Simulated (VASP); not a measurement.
# TiSi6Mo (Pm-3m) in VASP: a series of runs

Runs on TiSi6Mo. Level: PBE. Tasks: single point, relaxation of cell and atoms.

Everything below comes from runs of VASP 6.6.1. Logs are shortened: lines on timing, memory, paths and dates and some standing lists are left out, and cuts for length are marked.

## Step 1: The cell of the first run

The structure is cubic, space group Pm-3m (No. 221). The conventional cell has a = 6.877 Å, b = 6.877 Å, c = 6.877 Å, α = 90.00°, β = 90.00°, γ = 90.00°. Within 2.9 Å of Si (site symmetry 4mm) lie 1 Si at 2.17 Å and 1 Mo at 2.35 Å. Mo (site symmetry m-3m) has 6 Si at 2.35 Å within 3.1 Å.

The cell was generated, and may not be a known phase.

## Step 2: Single point, PBE

INCAR reads:

```
SYSTEM = TiSi6Mo
  PREC = Accurate
  ENCUT = 500
  EDIFF = 1E-6
  ISMEAR = 0
  SIGMA = 0.2
  LREAL = .False.
  LASPH = .True.
  NELM = 120
  ALGO = Normal
  ISIF = 2
  LWAVE = .False.
  LCHARG = .False.
  GGA = PE
  NBANDS = 35
  GGA_COMPAT = .False.
```

KPOINTS reads:

```
Automatic mesh
0
Gamma
  3 3 3
  0 0 0
```

POSCAR reads:

```
TiSi6Mo
1.0
    6.8766784190      0.0000000000      0.0000000000
    0.0000000000      6.8766784190      0.0000000000
    0.0000000000      0.0000000000      6.8766784190
Ti Si Mo
1 6 1
Direct
    0.5000000000      0.5000000000      0.5000000000
    0.3419263657      0.0000000000      0.0000000000
    0.6580736343      0.0000000000      0.0000000000
    0.0000000000      0.3419263657      0.0000000000
    0.0000000000      0.6580736343      0.0000000000
    0.0000000000      0.0000000000      0.3419263657
    0.0000000000      0.0000000000      0.6580736343
    0.0000000000      0.0000000000      0.0000000000
```

Potentials or basis: VASP PAW PBE potentials, release 64 (Ti_sv, Si, Mo_sv).

Launch:

```
$ cat potpaw_PBE.64/Ti_sv/POTCAR potpaw_PBE.64/Si/POTCAR potpaw_PBE.64/Mo_sv/POTCAR > POTCAR
$ mpirun -np 1 vasp_std > vasp.out
```

OUTCAR:

```text
SYSTEM = TiSi6Mo
   PREC = Accurate
   ENCUT = 500
   EDIFF = 1E-6
   ISMEAR = 0
   LREAL = .False.
   LASPH = .True.
   NELM = 120
   ISIF = 2
   GGA = PE

 ion  position               nearest neighbor table
   1  0.500  0.500  0.500-
   2  0.342  0.000  0.000-   3 2.17   8 2.35
   3  0.658  0.000  0.000-   2 2.17   8 2.35
   4  0.000  0.342  0.000-   5 2.17   8 2.35
   5  0.000  0.658  0.000-   4 2.17   8 2.35
   6  0.000  0.000  0.342-   7 2.17   8 2.35
   7  0.000  0.000  0.658-   6 2.17   8 2.35
   8  0.000  0.000  0.000-   2 2.35   3 2.35   4 2.35   5 2.35   6 2.35   7 2.35

  LATTYP: Found a simple cubic cell.
 ALAT       =     6.8766784190

  Lattice vectors:

 A1 = (   6.8766784190,   0.0000000000,   0.0000000000)
 A2 = (   0.0000000000,   6.8766784190,   0.0000000000)
 A3 = (   0.0000000000,   0.0000000000,   6.8766784190)

Analysis of symmetry for initial positions (statically):
=====================================================================
 Subroutine PRICEL returns:
 Original cell was already a primitive cell.

 Routine SETGRP: Setting up the symmetry group for a
 simple cubic supercell.

 Subroutine GETGRP returns: Found 48 space group operations
 (whereof 48 operations were pure point group operations)
 out of a pool of 48 trial point group operations.

The static configuration has the point symmetry O_h .

Analysis of symmetry for dynamics (positions and initial velocities):
=====================================================================
 Subroutine PRICEL returns:
 Original cell was already a primitive cell.

 Routine SETGRP: Setting up the symmetry group for a
 simple cubic supercell.

 Subroutine GETGRP returns: Found 48 space group operations
 (whereof 48 operations were pure point group operations)
 out of a pool of 48 trial point group operations.

The dynamic configuration has the point symmetry O_h .

 Subroutine INISYM returns: Found 48 space group operations
 (whereof 48 operations are pure point group operations),
 and found     1 'primitive' translations

----------------------------------------------------------------------------------------

                                     Primitive cell

  volume of cell :     325.1892

  direct lattice vectors                    reciprocal lattice vectors
     6.876678419  0.000000000  0.000000000     0.145419044  0.000000000  0.000000000
     0.000000000  6.876678419  0.000000000     0.000000000  0.145419044  0.000000000
     0.000000000  0.000000000  6.876678419     0.000000000  0.000000000  0.145419044
[... 82 lines left out ...]
   ISYM   =      2    0-nonsym 1-usesym 2-fastsym
   POTIM  = 0.5000    time-step for ionic-motion
   TEBEG  =    0.0;   TEEND  =   0.0 temperature during run
   PSTRESS=    0.0 pullay stress
   NELECT =      50.0000    total number of electrons
   NUPDOWN=      -1.0000    fix difference up-down
   EMIN   =  10.00;   EMAX   =-10.00  energy-range for DOS
   EFERMI =   0.00;   METHOD = LEGACY
   ISMEAR =     0;   SIGMA  =   0.20  broadening in eV -4-tet -1-fermi 0-gaus
   EFERMI_NEDOS =   21; number of points for ismear=-14 and -15
   IALGO  =     38    algorithm
   IMIX   =      4    mixing-type and parameters
     AMIX     =   0.40;   BMIX     =  1.00
     AMIX_MAG =   1.60;   BMIX_MAG =  1.00
  volume/ion in A,a.u.               =      40.65       274.31
  Fermi-wavevector in a.u.,A,eV,Ry     =   0.877040  1.657365 10.465592  0.769199
  Thomas-Fermi vector in A             =   1.996934
   LORBIT       =      0    0 simple, 1 ext, 2 COOP (PROOUT), +10 PAW based schemes
   GGA     = PE    functional components
   LHFCALC =     F    Hartree Fock is set to
   AEXX    =    0.0000 exact exchange contribution
   IVDW    =     0    specifies the selected vdW correction
   LEPSILON=     F    determine dielectric tensor
   LRPA    =     F    only Hartree local field effects (RPA)
 non-spin polarized calculation
 Gauss-broadening in eV      SIGMA  =   0.20
  energy-cutoff  :      500.00
  volume of cell :      325.19
 maximum number of plane-waves:      8289
 NGX is ok and might be reduce to    50

 number of electron      50.0000004 magnetization

 Free energy of the ion-electron system (eV)
  ---------------------------------------------------
  ext. energy  EPLUGINS =         0.00000000
  ---------------------------------------------------
  free energy    TOTEN  =       -36.95237849 eV

  energy without entropy =      -36.40644436  energy(sigma->0) =      -36.67941143

 E-fermi :   1.1591     XC(G=0):  -6.8927

 val. band max:        1.1562589662   @ k =   0.3333   0.3333   0.0000
 cond. band min:       1.1641916803   @ k =   0.3333   0.3333   0.3333
 fundamental gap:      0.0079327141
 Fermi energy:         1.1591413903

 k-point     1 :       0.0000    0.0000    0.0000
  band No.  band energies     occupation
      1     -59.3849      2.00000
      2     -56.9387      2.00000
      3     -33.6318      2.00000
      4     -33.6318      2.00000
      5     -33.6318      2.00000
      6     -33.2075      2.00000
[... 141 lines left out ...]
     34       3.0514      0.00000
     35       3.5499      0.00000

------------------------ aborting loop because EDIFF is reached ----------------------------------------

  FORCE on cell =-STRESS in cart. coord.  units (eV):
  Direction    XX          YY          ZZ          XY          YZ          ZX
  --------------------------------------------------------------------------------------
  -------------------------------------------------------------------------------------
  Total       -0.1192867     -0.1192867     -0.1192867     -0.0000000      0.0000000     -0.0000000
  in kB       -0.5877144     -0.5877144     -0.5877144     -0.0000000      0.0000000     -0.0000000
  external PRESSURE =      -0.5877144 kB  Pullay stress =       0.0000000 kB

 VOLUME and BASIS-vectors are now :
 -----------------------------------------------------------------------------
  energy-cutoff  :      500.00
  volume of cell :      325.19
      direct lattice vectors                 reciprocal lattice vectors
     6.876678419  0.000000000  0.000000000     0.145419044  0.000000000  0.000000000
     0.000000000  6.876678419  0.000000000     0.000000000  0.145419044  0.000000000
     0.000000000  0.000000000  6.876678419     0.000000000  0.000000000  0.145419044

 POSITION                                       TOTAL-FORCE (eV/Angst)
 -----------------------------------------------------------------------------------
      3.43834      3.43834      3.43834         0.000000      0.000000      0.000000
      2.35132      0.00000      0.00000         0.083760      0.000000      0.000000
      4.52536      0.00000      0.00000        -0.083760      0.000000     -0.000000
      0.00000      2.35132      0.00000        -0.000000      0.083760     -0.000000
      0.00000      4.52536      0.00000         0.000000     -0.083760      0.000000
      0.00000      0.00000      2.35132         0.000000      0.000000      0.083760
      0.00000      0.00000      4.52536         0.000000      0.000000     -0.083760
      0.00000      0.00000      0.00000         0.000000      0.000000      0.000000
 -----------------------------------------------------------------------------------
    total drift:                                0.000000      0.000000      0.000000

  FREE ENERGIE OF THE ION-ELECTRON SYSTEM (eV)
  ---------------------------------------------------
  free  energy   TOTEN  =       -36.9523784897 eV

  energy  without entropy=      -36.4064443633  energy(sigma->0) =      -36.67941143
```

OSZICAR:

```text
N       E                     dE             d eps       ncg     rms          rms(c)
DAV:   1     0.330097900788E+03    0.33010E+03   -0.19849E+04   320   0.114E+03
DAV:   2    -0.163777393497E+02   -0.34648E+03   -0.33336E+03   323   0.288E+02
DAV:   3    -0.473381082988E+02   -0.30960E+02   -0.30260E+02   434   0.746E+01
[... 17 lines left out ...]
DAV:  21    -0.369525263120E+02   -0.56917E-04   -0.28680E-05   330   0.172E-02    0.234E-01
DAV:  22    -0.369523616409E+02    0.16467E-03   -0.91747E-04   309   0.376E-02    0.446E-02
DAV:  23    -0.369523766907E+02   -0.15050E-04   -0.37908E-05   235   0.160E-02    0.157E-02
DAV:  24    -0.369523788780E+02   -0.21873E-05   -0.65227E-06   265   0.895E-03    0.925E-03
DAV:  25    -0.369523784897E+02    0.38828E-06   -0.46522E-07   155   0.331E-03
   1 F= -.36952378E+02 E0= -.36679411E+02  d E =-.545934E+00
```

It took 1.9 min on 1 thread of Intel Xeon (Emerald Rapids), shared host; peak memory 0.36 GiB.

Results:

* Free energy: -36.9524 eV
* Pressure: -0.1 GPa
* Largest force: 0.084 eV/Å
* Band gap on the k mesh: zero (bands 25 and 26 overlap by 0.73 eV)

Forces on the atoms (eV/Å):
```
Ti   0.000  0.000  0.000
Si   0.084  0.000  0.000
Si  -0.084  0.000  0.000
Si   0.000  0.084  0.000
Si   0.000 -0.084  0.000
Si   0.000  0.000  0.084
Si   0.000  0.000 -0.084
Mo   0.000  0.000  0.000
```

Levels at points of the mesh, in eV from the Fermi level:
```
           k point  band 23  band 24  band 25  band 26  band 27  band 28
(0.00, 0.00, 0.00)    -0.71    -0.63    -0.63    -0.63    -0.40     0.10
```

## Step 3: Relaxation of cell and atoms, PBE

This run uses another cell than the first one, of 16.57 Å³/atom.

INCAR reads:

```
PREC = Accurate
ENCUT = 500
EDIFF = 1E-7
ISMEAR = 0
SIGMA = 0.2
LREAL = F
LASPH = T
NELM = 120
ALGO = Normal
ISIF = 3
LWAVE = F
LCHARG = F
GGA = PE
IBRION = 2
NSW = 36
EDIFFG = -0.08
GGA_COMPAT = F
NELMIN = 4
```

KPOINTS reads:

```
Automatic mesh
0
Gamma
  3 3 3
```

POSCAR reads:

```
TiSi6Mo
1.0
    5.0984474900      0.0000000000      0.0000000000
    0.0000000000      5.0984474900      0.0000000000
    0.0000000000      0.0000000000      5.0984474900
Ti Si Mo
1 6 1
Direct
    0.0000000000      0.0000000000      0.0000000000
    0.6699790900      0.0000000000      0.0000000000
    0.3300209100      0.0000000000      0.0000000000
    0.0000000000      0.6699790900      0.0000000000
    0.0000000000      0.3300209100      0.0000000000
    0.0000000000      0.0000000000      0.6699790900
    0.0000000000      0.0000000000      0.3300209100
    0.5000000000      0.5000000000      0.5000000000
```

Potentials or basis: VASP PAW PBE potentials, release 64 (Ti_sv, Si, Mo_sv).

Launch:

```
$ cat potpaw_PBE.64/Ti_sv/POTCAR potpaw_PBE.64/Si/POTCAR potpaw_PBE.64/Mo_sv/POTCAR > POTCAR
$ mpirun -np 1 vasp_std > vasp.out
```

OUTCAR:

```text
PREC = Accurate
   ENCUT = 500
   EDIFF = 1E-7
   ISMEAR = 0
   LREAL = F
   LASPH = T
   NELM = 120
   ISIF = 3
   GGA = PE
   IBRION = 2
   NSW = 36
   EDIFFG = -0.08
   NELMIN = 4

 ion  position               nearest neighbor table
   1  0.000  0.000  0.000-   2 1.68   3 1.68   4 1.68   5 1.68   6 1.68   7 1.68
   2  0.670  0.000  0.000-   1 1.68   3 1.73   4 2.38   5 2.38   6 2.38   7 2.38
   3  0.330  0.000  0.000-   1 1.68   2 1.73   4 2.38   5 2.38   6 2.38   7 2.38
   4  0.000  0.670  0.000-   1 1.68   5 1.73   3 2.38   2 2.38   6 2.38   7 2.38
   5  0.000  0.330  0.000-   1 1.68   4 1.73   3 2.38   2 2.38   6 2.38   7 2.38
   6  0.000  0.000  0.670-   1 1.68   7 1.73   3 2.38   4 2.38   5 2.38   2 2.38
   7  0.000  0.000  0.330-   1 1.68   6 1.73   3 2.38   4 2.38   5 2.38   2 2.38
   8  0.500  0.500  0.500-

  LATTYP: Found a simple cubic cell.
 ALAT       =     5.0984474900

  Lattice vectors:

 A1 = (   5.0984474900,   0.0000000000,   0.0000000000)
 A2 = (   0.0000000000,   5.0984474900,   0.0000000000)
 A3 = (   0.0000000000,   0.0000000000,   5.0984474900)

Analysis of symmetry for initial positions (statically):
=====================================================================
 Subroutine PRICEL returns:
 Original cell was already a primitive cell.

 Routine SETGRP: Setting up the symmetry group for a
 simple cubic supercell.

 Subroutine GETGRP returns: Found 48 space group operations
 (whereof 48 operations were pure point group operations)
 out of a pool of 48 trial point group operations.

The static configuration has the point symmetry O_h .

Analysis of symmetry for dynamics (positions and initial velocities):
=====================================================================
 Subroutine PRICEL returns:
 Original cell was already a primitive cell.

 Routine SETGRP: Setting up the symmetry group for a
 simple cubic supercell.

 Subroutine GETGRP returns: Found 48 space group operations
 (whereof 48 operations were pure point group operations)
 out of a pool of 48 trial point group operations.

[... 101 lines left out ...]
   PSTRESS=    0.0 pullay stress
   NELECT =      50.0000    total number of electrons
   NUPDOWN=      -1.0000    fix difference up-down
   EMIN   =  10.00;   EMAX   =-10.00  energy-range for DOS
   EFERMI =   0.00;   METHOD = LEGACY
   ISMEAR =     0;   SIGMA  =   0.20  broadening in eV -4-tet -1-fermi 0-gaus
   EFERMI_NEDOS =   21; number of points for ismear=-14 and -15
   IALGO  =     38    algorithm
   IMIX   =      4    mixing-type and parameters
     AMIX     =   0.40;   BMIX     =  1.00
     AMIX_MAG =   1.60;   BMIX_MAG =  1.00
  volume/ion in A,a.u.               =      16.57       111.79
  Fermi-wavevector in a.u.,A,eV,Ry     =   1.182933  2.235420 19.039053  1.399331
  Thomas-Fermi vector in A             =   2.319178
   LORBIT       =      0    0 simple, 1 ext, 2 COOP (PROOUT), +10 PAW based schemes
   GGA     = PE    functional components
   LHFCALC =     F    Hartree Fock is set to
   AEXX    =    0.0000 exact exchange contribution
   IVDW    =     0    specifies the selected vdW correction
   LEPSILON=     F    determine dielectric tensor
   LRPA    =     F    only Hartree local field effects (RPA)
 conjugate gradient relaxation of ions
 non-spin polarized calculation
 Gauss-broadening in eV      SIGMA  =   0.20
  energy-cutoff  :      500.00
  volume of cell :      132.53
 maximum number of plane-waves:      3407
 NGX is ok and might be reduce to    40

--------------------------------------- Ionic step        1  -------------------------------------------

 number of electron      50.0000010 magnetization

 Free energy of the ion-electron system (eV)
  ---------------------------------------------------
  ext. energy  EPLUGINS =         0.00000000
  ---------------------------------------------------
  free energy    TOTEN  =        -0.03654480 eV

  energy without entropy =        0.11650457  energy(sigma->0) =        0.03997989

 E-fermi :   7.8461     XC(G=0): -10.2988

 val. band max:        7.7347530971   @ k =   0.3333   0.3333   0.0000
 cond. band min:       7.8840885682   @ k =   0.3333   0.3333   0.3333
 fundamental gap:      0.1493354711
 Fermi energy:         7.8460900587
[... 311 lines left out ...]
     29      -0.2411      0.05590
     30      -0.0549      0.00124

------------------------ aborting loop EDIFF was not reached (unconverged)  ----------------------------

  FORCE on cell =-STRESS in cart. coord.  units (eV):
  Direction    XX          YY          ZZ          XY          YZ          ZX
  --------------------------------------------------------------------------------------
  -------------------------------------------------------------------------------------
  Total      -21.4119218    -21.4119218    -21.4119218     -0.0000000     -0.0000000      0.0000000
  in kB      -70.6456681    -70.6456681    -70.6456681     -0.0000000     -0.0000000      0.0000000
  external PRESSURE =     -70.6456681 kB  Pullay stress =       0.0000000 kB
[... 197 lines left out ...]
--------------------------------------- Ionic step        7  -------------------------------------------

 number of electron      50.0000003 magnetization

 Free energy of the ion-electron system (eV)
  ---------------------------------------------------
  ext. energy  EPLUGINS =         0.00000000
  ---------------------------------------------------
  free energy    TOTEN  =       -33.62297449 eV

  energy without entropy =      -33.00951925  energy(sigma->0) =      -33.31624687

 E-fermi :   1.0160     XC(G=0):  -6.8436

 val. band max:        1.0119856671   @ k =   0.3333   0.0000   0.0000
 cond. band min:       1.0162900794   @ k =   0.0000   0.0000   0.0000
 fundamental gap:      0.0043044123
 Fermi energy:         1.0160195911
[... 165 lines left out ...]
  FREE ENERGIE OF THE ION-ELECTRON SYSTEM (eV)
  ---------------------------------------------------
  free  energy   TOTEN  =       -33.6229744934 eV

  energy  without entropy=      -33.0095192508  energy(sigma->0) =      -33.31624687

 reached required accuracy - stopping structural energy minimisation
```

OSZICAR:

```text
N       E                     dE             d eps       ncg     rms          rms(c)
DAV:   1     0.497405187271E+03    0.49741E+03   -0.24865E+04   240   0.157E+03
DAV:   2     0.653420455319E+01   -0.49087E+03   -0.48021E+03   246   0.424E+02
DAV:   3    -0.356379002444E+02   -0.42172E+02   -0.41370E+02   418   0.115E+02
[... 303 lines left out ...]
DAV:   8    -0.336229744767E+02   -0.77693E-06   -0.21138E-05   350   0.153E-02    0.137E-02
DAV:   9    -0.336229747868E+02   -0.31004E-06   -0.46362E-06   302   0.844E-03    0.425E-03
DAV:  10    -0.336229744075E+02    0.37932E-06   -0.12335E-06   312   0.245E-03    0.121E-03
DAV:  11    -0.336229745243E+02   -0.11681E-06   -0.29448E-07   188   0.178E-03    0.139E-03
DAV:  12    -0.336229744934E+02    0.30839E-07   -0.10027E-07   146   0.120E-03
   7 F= -.33622974E+02 E0= -.33316247E+02  d E =-.641392E+00
```

Run time: 8.9 min. Hardware: 1 thread of Intel Xeon 8481C, shared host; peak memory 0.25 GiB.

Results:

```
Free energy                           : -33.6230 eV
Relaxed volume                        : 40.94 Å³/atom
Relaxed cell                          : a = 6.893 Å, b = 6.893 Å, c = 6.893 Å, α = 90.00°, β = 90.00°, γ = 90.00°
Space group after relaxing (to 0.1 Å) : Pm-3m (No. 221)
Energy gained by relaxing             : 4198.3 meV/atom
Ionic steps                           : 7
Pressure after relaxing               : 0.0 GPa
Largest force after relaxing          : 0.006 eV/Å
Band gap on the k mesh                : zero (bands 25 and 26 overlap by 0.21 eV)
```

Forces in eV/Å, atoms in the order of the input:
```
Ti   0.000  0.000  0.000
Si  -0.006  0.000  0.000
Si   0.006  0.000  0.000
Si   0.000 -0.006  0.000
Si   0.000  0.006  0.000
Si   0.000  0.000 -0.006
Si   0.000  0.000  0.006
Mo   0.000  0.000  0.000
```

The path:
```csv
step,energy change (eV),largest force (eV/Å),pressure (GPa),volume (Å³)
1,0.0000,0.3307,108.59,132.53
2,-28.8088,0.8896,-7.06,485.60
3,-32.8787,2.4613,1.90,305.65
4,-32.9078,2.2678,-0.13,327.54
5,-32.9450,2.3158,0.31,322.45
6,-33.5643,0.4917,0.14,328.41
7,-33.5864,0.0061,0.03,327.50
```

Final structure:
```
Ti Si Mo
1.0
     6.89293    0.00000    0.00000
     0.00000    6.89293    0.00000
     0.00000    0.00000    6.89293
Ti Si Mo
1 6 1
Direct
  0.00000 0.00000 0.00000
  0.65957 0.00000 0.00000
  0.34043 0.00000 0.00000
  0.00000 0.65957 0.00000
  0.00000 0.34043 0.00000
  0.00000 0.00000 0.65957
  0.00000 0.00000 0.34043
  0.50000 0.50000 0.50000
```

Caveat: the k points lie up to 0.30 Å⁻¹ apart in the final cell; the volume moved by over 15 % at a fixed basis, so the end points are rough; the highest band isn't always empty, so the run may have too few bands.

The «fundamental gap» in VASP's log is the distance between the sampled levels on either side of the Fermi energy, which even a metal has on a finite mesh.

Follow-up:

There is a warning in the output of one of the VASP runs behind these results (TiSi6Mo, PBE, 3×3×3 mesh):

```
Your highest band is occupied at some k-points! Unless you are
performing a calculation for an insulator or semiconductor, without
unoccupied bands, you have included TOO FEW BANDS!! Please increase
the parameter NBANDS in file INCAR to ensure that the highest band
is unoccupied at all k-points. It is always recommended to include
a few unoccupied bands to accelerate the convergence of
molecular-dynamics runs (even for insulators or semiconductors),
since the presence of unoccupied bands improves wavefunction
prediction and helps to suppress 'band-crossings'.
```

With 30 bands the highest one wasn't always empty. A run without an empty band can't tell whether further states should be occupied, and if they should, its results are off.

So the calculation was run again with this line in the INCAR, all else as before:

```
NBANDS = 42
```

The warning no longer appears.

|  | first run | second run |
| --- | --- | --- |
| energy per atom, σ → 0 (eV) | -4.1645 | -4.1704 |
| relaxed length of the first cell vector (Å) | 6.893 | 6.893 |

With the change the energy per atom falls by 0.0059 eV. As far as this setting goes, the second run's values are the better ones. But the second run ends far from its input cell, whose plane waves it kept, so it should be relaxed again from there. The other settings and the input cell are as before, and weren't tested.

Both runs used VASP 6.6.1, the later one in a build with local bug fixes that don't change this comparison. The second took 249 s on one core of an Intel Xeon 6975P-C, on a shared host.
